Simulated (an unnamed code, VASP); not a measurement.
# EuDy: VASP beside the unnamed code

Wanted: the spread between two codes on one cell, functional and k mesh. The cell is invented: As first built, before any earlier steps moved the atoms: it takes the DyHg structure with some of its atoms replaced by other elements, volume scaled by an estimate. It may not be a known or stable phase. The cell is taken from a series of runs on this material, whose earlier steps may have relaxed or scaled it; both programs get it as it stands.

Main program and level: unnamed code; plane waves, with VASP 6.6.1 beside it; single point at PBE with D4.

In doubt: a part-filled 4f shell, where there is one, can sit in one of many states, so energies may not be the lowest and differences between runs may mislead; derivatives with an open 4f shell can jump between states, which bears on forces and vibrations.

## (1) Starting point

Symmetry: Pm-3m, No. 221, cubic system. The conventional cell has a = 4.097 Å, b = 4.097 Å, c = 4.097 Å, α = 90.00°, β = 90.00°, γ = 90.00°. Dy has 8 Eu at 3.55 Å nearest. Nearest to Eu lie 8 Dy at 3.55 Å. As first built, before any earlier steps moved the atoms: sites of the DyHg structure (space group 221) filled with other elements, volume scaled by an estimate. Farther neighbours are not listed.

## (2) the unnamed code: single point, PBE with D4

The unnamed code runs on its default PAW (the set named soft_2) files.

With cell and atoms fixed, the geometry can't cause a difference; cores, projectors, grids and the points listed under the comparison can.

Contents of input.yaml:

```yaml
crystal:
  lattice:
    - [4.09701019, 0.0, 0.0]
    - [0.0, 4.09701019, 0.0]
    - [0.0, 0.0, 4.09701019]
  atoms:
    - { symbol: Dy, position: [0.0, 0.0, 0.0], spin: 5.0 }
    - { symbol: Eu, position: [0.5, 0.5, 0.5], spin: -7.0 }
hamiltonian:
  xc: pbe
  pseudopotentials: { kind: paw }
  dispersion: d4
magnetization:
  spin_polarized: true
kpoints:
  mp_grid: { grid: [6, 6, 6] }
scf:
  occupations: { method: fermi_dirac, width: 0.05 }
  n_extra_bands: 12
output:
  forces: true
  stress: true
  eigenvalues: true
```

Launch:

```
> dft run input.yaml --threads 4 --pin off --max-ram 9216MiB --backend cpu --events-out ev --progress --plain --runs-dir out
```

Numbers of over 12 decimals in the logs are rounded to 6 here.

The program printed:

```text
scf.n_extra_bands = 12 over 19 filled bands (N_el = 37.0): the run solves 31 bands
Engine: dft, aarch64-unknown-linux-gnu
Pseudopotentials: kind: paw
Pseudopotential: Dy, paw, valence charge 20, recommended cutoff 420 eV (normal), Dy.paw
Pseudopotential: Eu, paw, valence charge 17, recommended cutoff 420 eV (normal), Eu.paw
Functional definition: PBE
  parameter kappa = 0.804
  parameter beta = 0.066725
  exchange = pbe_x(kappa = kappa, mu = beta*pi^2/3)
  correlation = pbe_c(beta = beta)
Crystal: 2 atoms, lattice volume = 68.770 Å³
Basis set: ecut = 420 eV, 1357 PW (Γ), exchange–correlation on 60×60×60 points (8 copies of the dense FFT grid, shifted against one another)
Bands: 31, of which v1, the nominal top of the filled ones, is band 19 counted from 1 (18 counted from 0)
Symmetry: 48 space group operations
Space group: Pm-3m (ITA 221), of the structure as read, at distance tolerance 4.1e-5 Å
Magnetic group: BNS 221.92 (UNI 1594), of the structure as read, at distance tolerance 4.1e-5 Å
k-points: 20 of 216
Non-local potential: Dy, projectors of the file, l = 0: 3, l = 1: 2, l = 2: 2, l = 3: 3
Non-local potential: Eu, projectors of the file, l = 0: 3, l = 1: 2, l = 2: 2, l = 3: 3
PAW form: soft (Blöchl's): semilocal exchange-correlation on the pseudo side does not see the compensation charge
PAW one-centre angular grid: Dy, 590 points (default); XC on 64 Gauss nodes
PAW one-centre angular grid: Eu, 590 points (default); XC on 64 Gauss nodes
Initial density: superposition of atomic densities (chi_scale 0.1, normalization cell)
Starting moments: Σ|m| = 12 μB on 2 of 2 sites
Initial wavefunctions: pseudopotential atomic-orbital guess
Functional: x = pbe(κ = 0.804, μ = 0.219515), c = pbe(β = 0.066725)
SCF iter   1: F=—  HF=-19372.369560 eV  |F-HF|=—  |Δ(HF+E_count)|=         —  Δρ=1.12e-1 (↑1.69e-2 ↓1.12e-1)  dr2=9.27e0  dr2_m=1.65e0  M=-1.660 μB ∫|m|=10.726 μB  β_m=0.30  ethr=3.10e-3  ⟨swp⟩=5.2  Hψ=4524  notcnv=0
Mixer restart at iter 1: flushing history
preconditioner: auto → Kerker (q_TF=auto, 2.461 Å⁻¹)  [metal: Δε(μ)=0.007 eV  Ē_g=11.148 eV  σ=0.050 eV  W_gap=0.04  n_scr=18 (ndim 8)  ℏωp=25.7 eV  f_vac=0.000  D(μ)=7.42/eV (n_scr^D=92)]
spin=Collinear: Kerker preconditioning applied to the charge; magnetization (m = ρ↑ − ρ↓) channel mixes plain (no charge-response kernel on spin).
SCF iter   2: F=—  HF=-19371.209184 eV  |F-HF|=—  |Δ(HF+E_count)|=    1.16e0  Δρ=9.91e-2 (↑1.38e-2 ↓9.91e-2)  dr2=7.20e0  dr2_m=1.31e0  M=-1.662 μB ∫|m|=10.686 μB  β_m=0.49  ethr=3.10e-3  ⟨swp⟩=3.5  Hψ=3240  notcnv=0  defer=76
SCF iter   3: F=—  HF=-19360.946266 eV  |F-HF|=—  |Δ(HF+E_count)|=    1.03e1  Δρ=6.79e-2 (↑8.61e-3 ↓6.79e-2)  dr2=2.40e0  dr2_m=6.30e-1  M=-1.448 μB ∫|m|=10.614 μB  β_m=0.61  ethr=3.10e-3  ⟨swp⟩=4.2  Hψ=3673  notcnv=0  defer=82
SCF iter   4: F=—  HF=-19335.086023 eV  |F-HF|=—  |Δ(HF+E_count)|=    2.59e1  Δρ=8.44e-2 (↑1.21e-2 ↓8.44e-2)  dr2=8.82e0  dr2_m=1.00e0  M=-1.995 μB ∫|m|=11.342 μB  β_m=0.63  ethr=3.10e-3  ⟨swp⟩=4.1  Hψ=4254  notcnv=0  defer=72  recentre
SCF iter   5: F=—  HF=-19356.926542 eV  |F-HF|=—  |Δ(HF+E_count)|=    2.18e1  Δρ=1.73e-2 (↑4.25e-3 ↓1.73e-2)  dr2=3.14e-1  dr2_m=3.62e-2  M=-1.839 μB ∫|m|=11.004 μB  β_m=0.76  ethr=3.10e-3  ⟨swp⟩=4.0  Hψ=3774  notcnv=0  defer=87
SCF iter   6: F=—  HF=-19358.416076 eV  |F-HF|=—  |Δ(HF+E_count)|=    1.49e0  Δρ=1.21e-2 (↑3.24e-3 ↓1.21e-2)  dr2=6.46e-2  dr2_m=2.43e-2  M=-2.101 μB ∫|m|=11.269 μB  β_m=0.88  ethr=8.50e-4  ⟨swp⟩=2.9  Hψ=2633  notcnv=0  defer=82
SCF iter   7: F=—  HF=-19360.934960 eV  |F-HF|=—  |Δ(HF+E_count)|=    2.52e0  Δρ=9.62e-2 (↑6.28e-3 ↓9.62e-2)  dr2=4.62e0  dr2_m=1.50e0  M=-2.705 μB ∫|m|=11.868 μB  β_m=0.62  ethr=1.75e-4  ⟨swp⟩=3.4  Hψ=3476  notcnv=0  defer=84  recentre
SCF iter   8: F=—  HF=-19354.215761 eV  |F-HF|=—  |Δ(HF+E_count)|=    6.72e0  Δρ=7.32e-2 (↑5.27e-3 ↓7.32e-2)  dr2=2.59e0  dr2_m=8.64e-1  M=-2.426 μB ∫|m|=11.647 μB  β_m=0.16  ethr=1.75e-4  ⟨swp⟩=4.7  Hψ=4368  notcnv=0  defer=94
SCF iter   9: F=—  HF=-19350.627963 eV  |F-HF|=—  |Δ(HF+E_count)|=    3.59e0  Δρ=6.95e-2 (↑5.62e-3 ↓6.95e-2)  dr2=2.46e0  dr2_m=7.67e-1  M=-2.320 μB ∫|m|=11.570 μB  β_m=0.24  ethr=1.75e-4  ⟨swp⟩=3.4  Hψ=3354  notcnv=0  defer=94
[...]
SCF 2 converged in 42 iterations: F = -19372.133302 eV  dr2 = 1.32e-9
an SCF from the atoms in a lower order of the open shells, with 40 of the crystal's symmetry operations given up (52 k-points in place of 20), reached no lower state that the run goes on to. This is no proof of a minimum
Symmetry: 24 space group operations
k-points: 24 of 216
Initial density: read from a saved state, or passed on in memory by an earlier SCF of this step, an earlier step, the calling program or the single point that the run made first
Starting moments: Σ|m| = 12 μB on 2 of 2 sites; this step starts from the density that it was given
[...]
preconditioner: auto → Kerker (q_TF=auto, 2.461 Å⁻¹)  [metal: Δε(μ)=0.021 eV  Ē_g=11.043 eV  σ=0.050 eV  W_gap=0.10  n_scr=18 (ndim 8)  ℏωp=25.7 eV  f_vac=0.000  D(μ)=7.41/eV (n_scr^D=92)]
spin=Collinear: Kerker preconditioning applied to the charge; magnetization (m = ρ↑ − ρ↓) channel mixes plain (no charge-response kernel on spin).
SCF iter   2: F=—  HF=-19372.184247 eV  |F-HF|=—  |Δ(HF+E_count)|=   1.21e-2  Δρ=1.50e-3 (↑1.95e-4 ↓1.50e-3)  dr2=1.71e-3  dr2_m=3.48e-4  M=-2.484 μB ∫|m|=11.624 μB  ethr=2.70e-6  ⟨swp⟩=1.7  Hψ=7094  notcnv=0
SCF iter   3: F=—  HF=-19372.184623 eV  |F-HF|=—  |Δ(HF+E_count)|=   3.77e-4  Δρ=1.71e-3 (↑5.88e-5 ↓1.71e-3)  dr2=2.36e-3  dr2_m=4.38e-4  M=-2.492 μB ∫|m|=11.652 μB  ethr=2.70e-6  ⟨swp⟩=1.0  Hψ=3503  notcnv=0
SCF iter   4: F=—  HF=-19372.184608 eV  |F-HF|=—  |Δ(HF+E_count)|=   1.57e-5  Δρ=1.89e-4 (↑2.17e-5 ↓1.89e-4)  dr2=2.03e-5  dr2_m=5.30e-6  M=-2.494 μB ∫|m|=11.633 μB  ethr=2.70e-6  ⟨swp⟩=1.3  Hψ=3196  notcnv=0
SCF iter   5: F=—  HF=-19372.184608 eV  |F-HF|=—  |Δ(HF+E_count)|=   2.23e-7  Δρ=4.16e-5 (↑4.54e-6 ↓4.16e-5)  dr2=9.45e-7  dr2_m=2.68e-7  M=-2.493 μB ∫|m|=11.633 μB  ethr=1.17e-7  ⟨swp⟩=1.0  Hψ=3170  notcnv=0
SCF iter   6: F=-19372.184608 eV  HF=-19372.184608 eV  |F-HF|=9.63e-9  |Δ(HF+E_count)|=   5.28e-8  Δρ=2.86e-6 (↑7.43e-7 ↓2.86e-6)  dr2=7.84e-9  dr2_m=1.13e-9  M=-2.492 μB ∫|m|=11.634 μB  ethr=2.70e-10  ⟨swp⟩=1.8  Hψ=3379  notcnv=0
SCF iter   7: F=-19372.184608 eV  HF=-19372.184608 eV  |F-HF|=9.85e-9  |Δ(HF+E_count)|=  1.31e-10  Δρ=2.85e-6 (↑7.94e-7 ↓2.85e-6)  dr2=7.94e-9  dr2_m=1.10e-9  M=-2.492 μB ∫|m|=11.634 μB  ethr=2.12e-11  ⟨swp⟩=2.0  Hψ=4342  notcnv=0
SCF 3 converged in 7 iterations: F = -19372.184608 eV  dr2 = 7.94e-9
Initial wavefunctions: those read from a saved state, or passed on in memory by an earlier step or the calling program
iter 1 solved again at ethr=2.15e-11 eV; its pass at ethr=3.10e-3 eV (dr2=7.94e-9 eV) is discarded
SCF iter   1: F=—  HF=-19372.184608 eV  |F-HF|=—  |Δ(HF+E_count)|=         —  Δρ=2.85e-6 (↑7.83e-7 ↓2.85e-6)  dr2=7.92e-9  dr2_m=1.11e-9  M=-2.492 μB ∫|m|=11.634 μB  β_m=0.30  ethr=2.15e-11  ⟨swp⟩=1.8  Hψ=5582  notcnv=0
preconditioner: auto → Kerker (q_TF=auto, 2.461 Å⁻¹)  [metal: Δε(μ)=0.044 eV  Ē_g=11.031 eV  σ=0.050 eV  W_gap=0.21  n_scr=18 (ndim 8)  ℏωp=25.7 eV  f_vac=0.000  D(μ)=7.46/eV (n_scr^D=92)]
spin=Collinear: Kerker preconditioning applied to the charge; magnetization (m = ρ↑ − ρ↓) channel mixes plain (no charge-response kernel on spin).
SCF iter   2: F=—  HF=-19372.184608 eV  |F-HF|=—  |Δ(HF+E_count)|=   6.29e-9  Δρ=1.88e-5 (↑1.32e-6 ↓1.88e-5)  dr2=2.21e-7  dr2_m=5.59e-8  M=-2.492 μB ∫|m|=11.633 μB  β_m=0.18  ethr=2.14e-11  ⟨swp⟩=4.8  Hψ=4217  notcnv=0  recentre
SCF iter   3: F=-19372.184608 eV  HF=-19372.184608 eV  |F-HF|=6.73e-10  |Δ(HF+E_count)|=   6.52e-9  Δρ=2.02e-6 (↑6.01e-7 ↓2.02e-6)  dr2=1.24e-9  dr2_m=9.86e-10  M=-2.492 μB ∫|m|=11.634 μB  ethr=2.14e-11  ⟨swp⟩=2.0  Hψ=3880  notcnv=0
SCF 4 converged in 3 iterations: F = -19372.184608 eV  dr2 = 1.24e-9
WARN: this result may not be the lowest state: an order of the open f orbitals that the run's symmetry does not keep was read 27 meV under it, and no SCF in that order closed lower: a run with crystal.symmetry.detect: false, where this input can take that key, can end lower in a fresh run directory
SCF converged after 3 iterations
Stability not told: the lowest value that the SCF's own minimisation read on its close, 1.2e-1 (residual 1.6e-7), is positive but too near zero to vouch for directions that it does not look along: no lower mode is shown, and none is ruled out
Magnetization: -2.4923 μB (17.2538 up, 19.7462 down)
Absolute magnetization: 11.6320 μB (∫|ρ↑−ρ↓|, with the PAW one-centre terms)
Spin contamination: 4.5708 ħ² per cell (⟨S²⟩ above its minimum at these occupations)
Per-site moments (μB) at R_I (Å): [(4.548986, 1.463597), (-6.845896, 1.463597)]
Free energy (F): -19372.184608 eV
Harris-Foulkes:  -19372.184608 eV  (|F-HF|=6.73e-10)
Internal energy: -19372.122294 eV  (E = F + TS)
E sigma→0 (E₀):  -19372.153451 eV
Entropy (-TS):   -0.062314 eV (-31.157 meV/atom)
Fermi energy:    11.397315 eV
--- Per-component energies (eV) ---
  E_band       = -26.956010
  E_kinetic    = 717.013131
  E_local      = -5553.795477  (includes V_loc(G=0)·N_el)
  E_nonlocal   = 1253.696128
  E_hartree    = 2265.506603
  E_xc         = -359.480406
  E_vxc        = -412.174832  (∫ρ·V_xc dr)
  E_paw        = -13300.889563  (= ΣΔE_a)
  E_vpaw       = -562.705762  (= ΣTr[D̂ρ^β])
  E_aug_tail   = -0.000003  (compensation charges beyond the density's cutoff)
  E_ewald      = -4393.716349
  E_disp       = -0.456358  (pairwise vdW)
  E_smearing   = -0.062314  (= −TS)
  E_closure    = 0.000000  (closes the sum)
  Σ components = -19372.184608   (vs F -19372.184608, Δ=0.00e0)
--- Forces (eV/Å), atoms counted from 1 ---
  atom   1  Dy    -0.00000000     0.00000000    -0.00000000
  atom   2  Eu     0.00000000     0.00000000     0.00000000
  max |Σ_I F_I| component: 1.14e-29 eV/Å
--- Stress (GPa, compression-positive) ---
        0.929184       0.000000       0.000000
        0.000000       0.929184       0.000000
        0.000000       0.000000       0.929184
  P = ⅓ Tr σ = 0.9292 GPa (9.292 kbar)
--- Band table (eV; the first three rows and the last of 48) ---
  k-point 0 ↑: bands = [... 15 lower, 8.8418, 10.3261, 10.3261, 13.8585, 13.8585, 13.8585, 15.4871, 15.4871, ... 8 higher]
  k-point 1 ↑: bands = [... 15 lower, 8.8480, 10.5450, 10.5671, 13.7136, 13.7142, 13.9984, 14.9628, 15.3349, ... 8 higher]
  k-point 2 ↑: bands = [... 15 lower, 8.8611, 10.7270, 11.1561, 13.5346, 13.5371, 13.7170, 14.3293, 14.7685, ... 8 higher]
  k-point 23 ↓: bands = [... 15 lower, 11.2979, 11.2979, 11.2979, 11.5280, 11.5280, 11.5280, 11.9459, 11.9459, ... 8 higher]
```

Elapsed: 40 s, on 4 threads of Arm Neoverse V2, shared host; peak memory 0.58 GiB.

The run ends at a pressure of 0.93 GPa.

## Correction: LASPH was left off

The input and log of the run discussed here aren't shown above.

The input of VASP's cell relaxation of EuDy at PBE with D4 with 34.55 Å³ of cell an atom doesn't set LASPH, which is off by default. Inside the PAW spheres, exchange and correlation then miss part of what the density's non-spherical shape contributes. That usually matters most for d and f shells, such as those of Dy and Eu, and VASP doesn't warn of it.

The rerun turns LASPH on. Its thresholds are tighter too, and the first input is also run with tightened thresholds, to tell their effect from the setting's. Changes to INCAR:

```diff
-EDIFF = 1E-06
+EDIFF = 1E-08
-NELM = 100
+NELM = 300
-NSW = 60
+NSW = 200
-EDIFFG = -0.01
+EDIFFG = -0.0035
+KPAR = 2
+LASPH = .TRUE.
```

KPAR shares the k points among the ranks. Before and after:

| run | LASPH | lattice constant a (Å) |
| --- | --- | --- |
| first run | off | 4.097 |
| tighter thresholds | off | 4.095 |
| rerun | on | 4.116 |

The first run was on 1 MPI rank of AMD EPYC 7R43 (Zen 3), shared host. The new runs used another build of VASP 6.6.1, on 2 MPI ranks of AMD EPYC (Zen 4) in a virtual machine, shared host.

The lattice constant a goes from 4.097 to 4.116 Å (+0.5 %). The rerun also ends with another magnetic moment than the first run. An open f shell has many self-consistent states close together, and a small change of settings can tip a run from one into another. So part of these changes can be a change of state, and no run here is shown to hold the lowest.

(Part 1 of 2 ends here.)

[Lines on the potential files, build, host, timing and source positions are cut from VASP's logs without a mark.]

[Logs are printed without paths, hosts, clocks, repeated set-up lines and the standing remarks that a program may print on its own settings, such as how far it seeks lower states.]

[Hosts, paths, dates, database ids (printed as entryN), source tags and the programs' standing remarks are cut or masked in the printed files.]
